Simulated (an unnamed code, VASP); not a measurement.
## Two plane-wave programs on Mg2ZnO3

The input INCAR:

```
SYSTEM = Mg2ZnO3
PREC = Accurate
ENCUT = 600
EDIFF = 1E-6
ISMEAR = 0
SIGMA = 0.01
LREAL = .False.
LASPH = .True.
NELM = 200
ALGO = Normal
ISIF = 2
LWAVE = .False.
LCHARG = .False.
LDAU = .True.
LDAUTYPE = 2
LDAUL = -1 2 -1
LDAUU = 0 4 0
LDAUJ = 0 0 0
LDAUPRINT = 1
GGA = PS
IVDW = 13
NBANDS = 34
GGA_COMPAT = .False.
```

KPOINTS

```
regular mesh
0
Gamma
  7 7 3
  0 0 0
```

POSCAR

```
Mg2ZnO3
1.0
    3.0329985900      0.0000000000      0.0000000000
   -1.5164993000      2.6266538300      0.0000000000
    0.0000000000      0.0000000000      7.4033160000
Mg Zn O
2 1 3
Direct
    0.3333333291      0.6666666692      0.6657999996
    0.6666666709      0.3333333308      0.3342000004
    0.0000000000      0.0000000000      0.0000000000
    0.3333333291      0.6666666692      0.1726189994
    0.6666666709      0.3333333308      0.8273810006
    0.0000000000      0.0000000000      0.5000000000
```

Input for the unnamed code:

```yaml
crystal:
  lattice:
    - [3.03299859, 0.0, 0.0]
    - [-1.5164993, 2.62665383, 0.0]
    - [0.0, 0.0, 7.403316]
  atoms:
    - { symbol: Mg, position: [0.33333332910726315, 0.6666666692047502, 0.665799999621791] }
    - { symbol: Mg, position: [0.6666666708927368, 0.33333333079524985, 0.33420000037820885] }
    - { symbol: Zn, position: [0.0, 0.0, 0.0] }
    - { symbol: O, position: [0.33333332910726315, 0.6666666692047502, 0.17261899937811648] }
    - { symbol: O, position: [0.6666666708927368, 0.33333333079524985, 0.8273810006218835] }
    - { symbol: O, position: [0.0, 0.0, 0.5] }
kpoints:
  mp_grid:
    grid: [7, 7, 3]
hamiltonian:
  xc: pbesol
  dispersion: d4
  hubbard:
    - { species: Zn, l: d, u_eff: 4.0 }
scf:
  occupations:
    method: fixed
output:
  eigenvalues: true
```

Alike in both runs: task single point; functional PBEsol; dispersion D4; k mesh 7 × 7 × 3; no spin polarisation; Hubbard terms Zn d U = 4.0 eV.

```csv
,VASP,unnamed code
version,VASP 6.6.1,unnamed code
potentials or method,"VASP PAW PBE potentials, release 64 (Mg_sv, Zn, O)","plane waves, PAW"
plane-wave cutoff (eV),600,420
occupations,"gaussian, width 0.01 eV",fixed
valence electrons in the cell,50,50
```

```tsv
	VASP	unnamed code	unnamed code less VASP
gap on the k mesh at the Fermi level (eV)	3.05	2.97	-0.073
```

VASP's potentials were made for PBE, not for PBEsol. The programs project onto different local orbitals, so the same U acts differently, and such runs can settle in different states.

Noted on VASP's run: the cutoff is short for stress, so the pressure is rough.

Checking the settings:

There is a fault in the input of the VASP run above. ENCUT = 600 eV leaves little margin over the default cutoff (ENMAX) of the Mg_sv potential. An incomplete basis shows most in the stress, where it acts as a false pressure (Pulay stress), and so also in a relaxed cell. The usual choice for stresses is about 1.3 times the largest ENMAX.

So the calculation was run again with this line in the INCAR, all else as before:

```
ENCUT = 650
```

|  | first run | second run |
| --- | --- | --- |
| pressure (GPa) | -9.99 | -10.24 |
| gap on the k mesh (eV) | 3.05 | 3.05 |

With the change the pressure falls by 0.25 GPa. As far as this setting goes, the second run's values are the better ones. The other settings and the input cell are as before, and weren't tested.

Both runs used VASP 6.6.1, the later one in a build with local bug fixes that don't change this comparison.

The VASP run was launched with:

```sh
cat potpaw_PBE.64/Mg_sv/POTCAR potpaw_PBE.64/Zn/POTCAR potpaw_PBE.64/O/POTCAR > POTCAR
mpirun -np 1 vasp_std > vasp.out
```
